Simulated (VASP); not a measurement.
# A VASP study of LaPr (RPBE + D3): structure first, properties next, part 4 of 7

Wanted: the relaxed cell of LaPr and its properties. The cell is invented: it takes the structure of a Materials Project entry for YSc (space group 187 there), with all of its atoms replaced by other elements, volume scaled by an estimate. It may not be a known or stable phase.

VASP 6.6.1, plane waves and PAW; the level of theory is named at each step.

Still holding for the runs below: The cell holds one magnetic atom, so no antiferromagnetic order fits into it. The k-mesh is coarse for a metal. Without U or exact exchange f electrons of an open shell on Pr come out too delocalised, which can shrink the cell and pin f bands at the Fermi level.

So far, moment of the cell, from the last line of the log (μB): step 2 (rough relaxation of the start cell) 3.51; step 3 (relaxing cell and atoms (RPBE + D3)) 3.09. The relaxed cell has a = 3.624, c = 5.959 Å (conventional setting).

The structure was built from a prototype and need not be the compound's stable phase.

## 4. Second relaxation

Level of this step: RPBE with D3, spin-polarised from a ferromagnetic start (one magnetic atom a cell); plane waves and PAW (Pr, La); invented cell (VASP).

The basis stayed that of the start cell while the cell moved. A rerun from the cell reached resets it; the error of the finite cutoff stays.

INCAR reads:

```
SYSTEM = LaPr
PREC = Accurate
ENCUT = 440
EDIFF = 1E-06
NELM = 100
ISMEAR = 1
SIGMA = 0.2
LREAL = .FALSE.
ALGO = Normal
GGA = RP
IVDW = 11
NBANDS = 19
ISPIN = 2
MAGMOM = 2 0
LMAXMIX = 6
LORBIT = 11
LWAVE = .FALSE.
LCHARG = .FALSE.
IBRION = 2
NSW = 60
ISIF = 3
EDIFFG = -0.01
```

POSCAR reads:

```
LaPr
1.0
    3.6241649335      0.0000000000      0.0000000000
   -1.8120824667      3.1386190423      0.0000000000
    0.0000000000      0.0000000000      5.9586727998
Pr La
1 1
Direct
    0.0000000000      0.0000000000      0.0000000000
    0.3333333300      0.6666666700      0.5000000000
```

KPOINTS reads:

```
Automatic mesh
0
Gamma
7 7 4
0 0 0
```

Potentials, in the order of the species: Pr and La (PBE family, release 64).

Run with:

```console
> mpirun -np 1 vasp_std
```

Log:

```text
[... set-up lines as in an earlier step ...]
 entering main loop
       N       E                     dE             d eps       ncg     rms          rms(c)
DAV:   1     0.252648152289E+03    0.25265E+03   -0.77535E+03  1848   0.184E+03
DAV:   2     0.261983149551E+02   -0.22645E+03   -0.22225E+03  2928   0.392E+02
DAV:   3    -0.956289071133E+01   -0.35761E+02   -0.34494E+02  3357   0.190E+02
DAV:   4    -0.131669749962E+02   -0.36041E+01   -0.35098E+01  3527   0.452E+01
DAV:   5    -0.135614963488E+02   -0.39452E+00   -0.38820E+00  2936   0.118E+01    0.285E+01
DAV:   6    -0.567740552498E+02   -0.43213E+02   -0.66531E+02  2822   0.958E+01    0.629E+01
DAV:   7    -0.721769217056E+01    0.49556E+02   -0.93265E+01  2832   0.103E+02    0.232E+01
DAV:   8    -0.868354113910E+01   -0.14658E+01   -0.23341E+01  3560   0.277E+01    0.111E+01
DAV:   9    -0.967941828064E+01   -0.99588E+00   -0.11967E+01  3248   0.255E+01    0.243E+01
DAV:  10    -0.974380973120E+01   -0.64391E-01   -0.13281E+00  3469   0.861E+00    0.192E+01
DAV:  11    -0.955690289774E+01    0.18691E+00   -0.28930E-01  3216   0.454E+00    0.141E+01
DAV:  12    -0.942120911357E+01    0.13569E+00   -0.29539E-01  3434   0.484E+00    0.849E+00
DAV:  13    -0.939260197074E+01    0.28607E-01   -0.38648E-02  3424   0.171E+00    0.712E+00
DAV:  14    -0.938527225556E+01    0.73297E-02   -0.11968E-01  3413   0.409E+00    0.502E+00
DAV:  15    -0.937659464406E+01    0.86776E-02   -0.96692E-02  3296   0.276E+00    0.427E+00
DAV:  16    -0.937062514019E+01    0.59695E-02   -0.41191E-02  3445   0.204E+00    0.240E+00
DAV:  17    -0.938094495809E+01   -0.10320E-01   -0.16193E-02  3509   0.116E+00    0.115E+00
DAV:  18    -0.938672794522E+01   -0.57830E-02   -0.58734E-03  3330   0.741E-01    0.934E-01
DAV:  19    -0.939539386113E+01   -0.86659E-02   -0.14577E-02  3277   0.105E+00    0.103E+00
DAV:  20    -0.939781255968E+01   -0.24187E-02   -0.60603E-03  3287   0.655E-01    0.897E-01
DAV:  21    -0.939850870097E+01   -0.69614E-03   -0.38617E-03  3349   0.535E-01    0.579E-01
DAV:  22    -0.939845008104E+01    0.58620E-04   -0.29675E-03  3591   0.554E-01    0.399E-01
DAV:  23    -0.939916193684E+01   -0.71186E-03   -0.23549E-03  3264   0.397E-01    0.430E-01
DAV:  24    -0.939950507189E+01   -0.34314E-03   -0.33684E-03  3377   0.403E-01    0.464E-01
DAV:  25    -0.939937843904E+01    0.12663E-03   -0.10735E-03  3280   0.367E-01    0.474E-02
DAV:  26    -0.939946363820E+01   -0.85199E-04   -0.14419E-04  3480   0.102E-01    0.248E-02
DAV:  27    -0.939945798979E+01    0.56484E-05   -0.29514E-05  3204   0.396E-02    0.181E-02
DAV:  28    -0.939944744202E+01    0.10548E-04   -0.19509E-05  2968   0.387E-02    0.515E-02
DAV:  29    -0.939944612866E+01    0.13134E-05   -0.33301E-06  2193   0.259E-02    0.126E-02
DAV:  30    -0.939945018345E+01   -0.40548E-05   -0.10816E-06  1933   0.203E-02    0.224E-03
DAV:  31    -0.939945043286E+01   -0.24941E-06   -0.28486E-07  1586   0.129E-02
 [... a notice as in an earlier step ...]

   1 F= -.10255330E+02 E0= -.10253449E+02  d E =-.102553E+02  mag=     3.0300
 curvature:   0.00 expect dE= 0.000E+00 dE for cont linesearch  0.000E+00
 trial: gam= 0.00000 g(F)=  0.102E-44 g(S)=  0.170E-02 ort = 0.000E+00 (trialstep = 0.100E+01)
 search vector abs. value=  0.170E-02
 bond charge predicted
       N       E                     dE             d eps       ncg     rms          rms(c)
DAV:   1    -0.962632417125E+01   -0.22687E+00   -0.13412E+00  2670   0.133E+01    0.113E+01
DAV:   2    -0.177652627745E+02   -0.81389E+01   -0.82451E+01  3072   0.743E+01    0.343E+01
DAV:   3    -0.101270499679E+02    0.76382E+01   -0.13893E+01  3593   0.283E+01    0.215E+01
DAV:   4    -0.919654755856E+01    0.93050E+00   -0.47474E+00  3472   0.161E+01    0.546E+00
DAV:   5    -0.937459617537E+01   -0.17805E+00   -0.68769E-01  3401   0.504E+00    0.222E+00
DAV:   6    -0.940027133642E+01   -0.25675E-01   -0.13252E-01  3024   0.165E+00    0.879E-01
DAV:   7    -0.940855765199E+01   -0.82863E-02   -0.26600E-02  3415   0.122E+00    0.746E-01
DAV:   8    -0.941040515858E+01   -0.18475E-02   -0.80714E-03  3143   0.567E-01    0.573E-01
DAV:   9    -0.941110196361E+01   -0.69681E-03   -0.31202E-03  3402   0.438E-01    0.525E-01
DAV:  10    -0.941126549757E+01   -0.16353E-03   -0.79192E-04  3408   0.261E-01    0.530E-01
DAV:  11    -0.941112049003E+01    0.14501E-03   -0.68852E-04  3282   0.260E-01    0.475E-01
DAV:  12    -0.941045726076E+01    0.66323E-03   -0.31141E-04  3277   0.343E-01    0.325E-01
DAV:  13    -0.941139717525E+01   -0.93991E-03   -0.19087E-03  3055   0.226E-01    0.363E-01
DAV:  14    -0.941162276833E+01   -0.22559E-03   -0.18111E-03  3392   0.181E-01    0.299E-01
DAV:  15    -0.941162793652E+01   -0.51682E-05   -0.57069E-04  3272   0.156E-01    0.183E-01
DAV:  16    -0.941163893759E+01   -0.11001E-04   -0.90032E-05  3168   0.587E-02    0.162E-01
DAV:  17    -0.941162010804E+01    0.18830E-04   -0.37083E-05  3109   0.422E-02    0.115E-01
DAV:  18    -0.941160772310E+01    0.12385E-04   -0.32979E-05  3034   0.546E-02    0.368E-02
DAV:  19    -0.941162324498E+01   -0.15522E-04   -0.23512E-06  2207   0.157E-02    0.294E-02
DAV:  20    -0.941162879138E+01   -0.55464E-05   -0.14456E-06  1974   0.190E-02    0.263E-02
DAV:  21    -0.941162941501E+01   -0.62363E-06   -0.55172E-07  1520   0.185E-02
 [... a notice as in an earlier step ...]

   2 F= -.10256382E+02 E0= -.10254770E+02  d E =-.105233E-02  mag=     3.0420
[... from here on, the cycles between the ionic steps are left out ...]
   3 F= -.10256492E+02 E0= -.10254916E+02  d E =-.116196E-02  mag=     3.0407
   4 F= -.10256548E+02 E0= -.10255065E+02  d E =-.121765E-02  mag=     3.0434
   5 F= -.10256074E+02 E0= -.10254770E+02  d E =-.744022E-03  mag=     3.0609
   6 F= -.10256493E+02 E0= -.10255049E+02  d E =-.116322E-02  mag=     3.0537
   7 F= -.10256509E+02 E0= -.10255075E+02  d E =-.117941E-02  mag=     3.0500
   8 F= -.10256536E+02 E0= -.10255086E+02  d E =-.120628E-02  mag=     3.0487
   9 F= -.10256541E+02 E0= -.10255066E+02  d E =-.121140E-02  mag=     3.0471
  10 F= -.10256517E+02 E0= -.10254985E+02  d E =0.243662E-04  mag=     3.0474
  11 F= -.10256569E+02 E0= -.10255069E+02  d E =-.277934E-04  mag=     3.0429
  12 F= -.10256569E+02 E0= -.10255093E+02  d E =-.271013E-04  mag=     3.0486
  13 F= -.10256567E+02 E0= -.10255118E+02  d E =-.256567E-04  mag=     3.0519
  14 F= -.10256554E+02 E0= -.10255105E+02  d E =-.129418E-04  mag=     3.0525
  15 F= -.10256551E+02 E0= -.10255101E+02  d E =-.980269E-05  mag=     3.0515
  16 F= -.10256548E+02 E0= -.10255095E+02  d E =-.683603E-05  mag=     3.0511
  17 F= -.10256548E+02 E0= -.10255093E+02  d E =-.608330E-05  mag=     3.0506
  18 F= -.10256547E+02 E0= -.10255092E+02  d E =-.575628E-05  mag=     3.0502
  19 F= -.10256576E+02 E0= -.10255128E+02  d E =-.293015E-04  mag=     3.0514
  20 F= -.10256604E+02 E0= -.10255180E+02  d E =-.571475E-04  mag=     3.0549
  21 F= -.10256612E+02 E0= -.10255186E+02  d E =-.644693E-04  mag=     3.0563
  22 F= -.10256599E+02 E0= -.10255178E+02  d E =-.515975E-04  mag=     3.0548
  23 F= -.10256609E+02 E0= -.10255199E+02  d E =-.615722E-04  mag=     3.0535
 curvature:  -0.50 expect dE=-0.112E-04 dE for cont linesearch -0.109E-04
 ZBRENT: interpolating
 opt :   2.7220  next Energy=   -10.256614 (dE=-0.666E-04)
 bond charge predicted
       N       E                     dE             d eps       ncg     rms          rms(c)
DAV:   1    -0.941914184348E+01    0.44142E-04   -0.84566E-04  3111   0.671E-01    0.106E-01
DAV:   2    -0.942039743185E+01   -0.12556E-02   -0.42882E-03  3392   0.623E-01    0.914E-01
DAV:   3    -0.941903776305E+01    0.13597E-02   -0.34410E-03  3180   0.557E-01    0.457E-02
DAV:   4    -0.941910642336E+01   -0.68660E-04   -0.20388E-04  3405   0.101E-01    0.435E-02
DAV:   5    -0.941910358419E+01    0.28392E-05   -0.35270E-05  2798   0.485E-02    0.260E-02
DAV:   6    -0.941910374630E+01   -0.16212E-06   -0.74718E-06  2571   0.256E-02
 [... a notice as in an earlier step ...]

  24 F= -.10256609E+02 E0= -.10255191E+02  d E =-.616706E-04  mag=     3.0539
 curvature:  -0.10 expect dE=-0.992E-06 dE for cont linesearch -0.965E-06
 trial: gam=-0.24144 g(F)=  0.860E-43 g(S)=  0.100E-04 ort = 0.179E-04 (trialstep = 0.128E+01)
 search vector abs. value=  0.331E-05
 reached required accuracy - stopping structural energy minimisation
```

It took 10 min on 1 MPI rank of Intel Xeon 6975P-C (Granite Rapids), shared host; peak memory 0.27 GiB.

Parts of OUTCAR (step 4):

```text
  LATTYP: Found a hexagonal cell.
 ALAT       =     3.6241649335
 C/A-ratio  =     1.6441505586

The static configuration has the point symmetry D_3h.

 Found     24 irreducible k-points:

   ENCUT  =  440.0 eV  32.34 Ry    5.69 a.u.   6.20  6.20 10.19*2*pi/ulx,y,z

   NELECT =      24.0000    total number of electrons

 Edisp (eV)   -0.83742

 E-fermi :   7.4498

 spin component 1
 k-point     1 :       0.0000    0.0000    0.0000
  band No.  band energies     occupation
    ...
     10       5.4546      1.00000
     11       7.0327      1.00600
     12       7.1167      1.02008
     13       7.3979      0.71140
     14       7.3979      0.71138
     15       7.8020     -0.01597
     16       7.8020     -0.01597
     17       8.0309     -0.00016
     18       8.6650     -0.00000
     19       8.8177     -0.00000

 k-point     2 :       0.1429    0.0000    0.0000
  band No.  band energies     occupation
    ...
     10       5.9237      1.00000
     11       6.9816      1.00229
     12       7.1099      1.01857
     13       7.3426      0.88922
     14       7.4225      0.61428
     15       7.7106     -0.03459
     16       7.8057     -0.01522
     17       7.8958     -0.00355
     18       8.1109     -0.00002
     19       8.6284     -0.00000

 k-point     3 :       0.2857    0.0000    0.0000
  band No.  band energies     occupation
    ...
      9       5.4496      1.00000
     10       6.1341      1.00000
     11       6.8411      1.00007
     12       7.1382      1.02501
     13       7.1869      1.03437
     14       7.4913      0.32847
     15       7.6452     -0.02259
     16       7.6541     -0.02723
     17       7.7326     -0.03125
     18       7.8501     -0.00795
    ...

 k-point     4 :       0.4286    0.0000    0.0000
  band No.  band energies     occupation
    ...
      9       5.6404      1.00000
     10       6.0086      1.00000
     11       6.1628      1.00000
     12       7.2120      1.03525
     13       7.3935      0.72808
     14       7.4591      0.46050
     15       7.5694      0.08090
     16       7.6593     -0.02940
     17       7.6822     -0.03480
     18       7.8491     -0.00808
    ...

 Edisp (eV)   -0.83751

  Total       0.00384     0.00384    -0.01966     0.00000     0.00000     0.00000
  in kB       0.08916     0.08916    -0.45633     0.00000     0.00000     0.00000
  external pressure =       -0.09 kB  Pullay stress =        0.00 kB

  energy-cutoff  :      440.00
  volume of cell :       69.03
      direct lattice vectors                 reciprocal lattice vectors
     3.650631503  0.000000000  0.000000000     0.273925210  0.158150786 -0.000000000
    -1.825315751  3.161539767 -0.000000000    -0.000000000  0.316301573  0.000000000
     0.000000000 -0.000000000  5.981068503    -0.000000000 -0.000000000  0.167194206

 POSITION                                       TOTAL-FORCE (eV/Angst)
 -----------------------------------------------------------------------------------
      0.00000      0.00000      0.00000         0.000000     -0.000000      0.000000
     -0.00000      2.10769      2.99053        -0.000000      0.000000      0.000000
 -----------------------------------------------------------------------------------
    total drift:                                0.000024     -0.000014     -0.000000

  FREE ENERGIE OF THE ION-ELECTRON SYSTEM (eV)
  ---------------------------------------------------
  free  energy   TOTEN  =       -10.2566088643 eV

  energy  without entropy=      -10.2523548764  energy(sigma->0) =      -10.25519087

 total charge
# of ion       s       p       d       f       tot
--------------------------------------------------
    1        2.000   5.301   0.593   2.161  10.055
    2        2.062   5.561   0.922   0.098   8.642
--------------------------------------------------
tot          4.062  10.861   1.515   2.259  18.698

 magnetization (x)
# of ion       s       p       d       f       tot
--------------------------------------------------
    1       -0.008  -0.031   0.185   2.101   2.246
    2        0.001   0.011   0.037   0.028   0.076
--------------------------------------------------
tot         -0.007  -0.020   0.221   2.128   2.322

[... 6 parts as in an earlier step ...]

[... 9 further parts left out ...]
```

Relaxation path (22 of 24):

```
step  energy less that of the first step (eV)  largest force (eV/Å)  pressure (GPa)  volume (Å³)
   1                                   0.0000                0.0000            0.36        67.78
   2                                  -0.0011                0.0000            0.07        68.53
   3                                  -0.0012                0.0000            0.21        68.70
   4                                  -0.0012                0.0000            0.13        69.05
   5                                  -0.0007                0.0000           -0.24        69.74
   6                                  -0.0012                0.0000           -0.07        69.29
   8                                  -0.0012                0.0000           -0.07        69.13
   9                                  -0.0012                0.0000           -0.16        69.09
  10                                  -0.0012                0.0000            0.08        68.70
  11                                  -0.0012                0.0000            0.18        68.95
  12                                  -0.0012                0.0000            0.11        69.01
  13                                  -0.0012                0.0000            0.24        69.05
  14                                  -0.0012                0.0000            0.16        69.07
  15                                  -0.0012                0.0000            0.11        69.08
  16                                  -0.0012                0.0000            0.03        69.08
  17                                  -0.0012                0.0000           -0.02        69.08
  19                                  -0.0012                0.0000           -0.01        69.07
  20                                  -0.0013                0.0000            0.05        69.02
  21                                  -0.0013                0.0000            0.05        69.03
  22                                  -0.0013                0.0000           -0.02        69.05
  23                                  -0.0013                0.0000           -0.01        69.04
  24                                  -0.0013                0.0000           -0.01        69.03
```

```
conventional cell, symmetrised  before  after  change
                         a (Å)   3.624  3.651  +0.7 %
                         b (Å)   3.624  3.651  +0.7 %
                         c (Å)   5.959  5.981  +0.4 %
              volume (Å³/atom)   33.89  34.52  +1.8 %
```

Final coordinates:

```
Pr La
1.0
     3.65063    0.00000    0.00000
    -1.82532    3.16154    0.00000
     0.00000    0.00000    5.98107
Pr La
1 1
Direct
  0.00000 0.00000 0.00000
  0.33333 0.66667 0.50000
```

Numbers from this step:

```yaml
energy_at_zero_smearing: -10.26 eV
fermi_energy: 7.450 eV
pressure: -0.009267 GPa
moment_of_the_cell_from_the_last_line_of_the_log: 3.054 μB
scf_cycles_over_all_ionic_steps: 304
```

It ends with forces that vanish by symmetry and a pressure of -0.01 GPa.

## A check: too few bands and LASPH was left off

The log of the cell relaxation in step 4 has this warning:

```text
 -----------------------------------------------------------------------------
|                                                                             |
|               ----> ADVICE to this user running VASP <----                  |
|                                                                             |
|     Your highest band is occupied at some k-points! Unless you are          |
|     performing a calculation for an insulator or semiconductor, without     |
|     unoccupied bands, you have included TOO FEW BANDS!! Please increase     |
|     the parameter NBANDS in file INCAR to ensure that the highest band      |
|     is unoccupied at all k-points. It is always recommended to include      |
|     a few unoccupied bands to accelerate the convergence of                 |
|     molecular-dynamics runs (even for insulators or semiconductors),        |
|     since the presence of unoccupied bands improves wavefunction            |
|     prediction and helps to suppress 'band-crossings'.                      |
|                                                                             |
 -----------------------------------------------------------------------------
```

With 19 bands, the top one's occupation isn't zero at some k points. With no empty band above it, the run can't tell whether further states should be occupied. If they should, the Fermi level and all that follows from it are off.

The input of the same run doesn't set LASPH, which is off by default. Inside the PAW spheres, exchange and correlation then miss part of what the density's non-spherical shape contributes. That usually matters most for d and f shells, such as those of Pr and La, and VASP doesn't warn of it.

The rerun has more bands and turns LASPH on. Changes to INCAR:

```diff
-NBANDS = 19
+NBANDS = 40
+KPAR = 2
+LASPH = .TRUE.
```

KPAR shares the k points among the ranks. Started by `mpirun -np 2 vasp_std`, it ends with:

```text
DAV:   8    -0.954783426224E+01   -0.10811E-05   -0.61759E-06  5392   0.145E-02    0.306E-02
DAV:   9    -0.954783889005E+01   -0.46278E-05   -0.15754E-06  3864   0.709E-03    0.191E-02
DAV:  10    -0.954783985287E+01   -0.96282E-06   -0.13103E-06  3136   0.728E-03
  12 F= -.10380517E+02 E0= -.10381753E+02  d E =-.948386E-04  mag=     3.0461
 curvature:  -1.17 expect dE=-0.271E-04 dE for cont linesearch -0.935E-06
 trial: gam= 0.01056 g(F)=  0.690E-43 g(S)=  0.231E-04 ort = 0.185E-04 (trialstep = 0.124E+01)
 search vector abs. value=  0.235E-04
 reached required accuracy - stopping structural energy minimisation
```

The runs of the test:

| run | bands | LASPH | volume (Å³/atom) | lattice constant a (Å) | lattice constant c (Å) | largest atomic moment (μB) | wall time |
| --- | --- | --- | --- | --- | --- | --- | --- |
| first run | 19 | off | 34.516 | 3.651 | 5.981 | 2.246 | 10 min |
| the same again | 19 | off | 34.540 | 3.653 | 5.978 | 2.247 | 14 min |
| test | 32 | on | 35.134 | 3.675 | 6.006 | 2.250 | 16 min |
| rerun | 40 | on | 34.683 | 3.665 | 5.965 | 2.261 | 14 min |

The warning on the bands is gone from the rerun's log. The first run was on 1 MPI rank of Intel Xeon 6975P-C (Granite Rapids), shared host. The new runs used another build of VASP 6.6.1, on 2 MPI ranks of AMD EPYC (Zen 3) in a virtual machine, shared host.

The same test was made on these other runs of the study (* still moving at the end of its series):

| run | quantity | first | rerun | wall time, on various hosts |
| --- | --- | --- | --- | --- |
| RPBE with D3 cell relaxation, first cell vector 3.650 Å | lattice constant a (Å) | 3.624 | 3.666* | 9.4 min (1 rank) → 5.6 min (2 ranks) |
|  | moment of the cell (μB) | 3.089 | 3.048* |  |

The lattice constant a goes from 3.651 to 3.665 Å (+0.4 %). An open f shell has many self-consistent states close together, and a small change of settings can tip a run from one into another. So part of these changes can be a change of state, and no run here is shown to hold the lowest.

The new values don't simply replace the first ones:

- RPBE with D3 cell relaxation, first cell vector 3.650 Å; RPBE with D3 cell relaxation, first cell vector 3.624 Å (step 4). The rerun ends 15 meV a cell above the test before it, so the two hold different electronic states, and their series shows no convergence.

(Continued in part 5 of 7.)

[Lines on the potential files, build, host, timing and source positions are cut from VASP's logs without a mark.]

[Logs are printed without paths, hosts, clocks, repeated set-up lines and the standing remarks that a program may print on its own settings, such as how far it seeks lower states.]

[Hosts, paths, dates, database ids (printed as entryN), source tags and the programs' standing remarks are cut or masked in the printed files.]

[In band tables of VASP the shares of atoms and orbitals are scaled to a sum of 1 inside the atoms' spheres.]
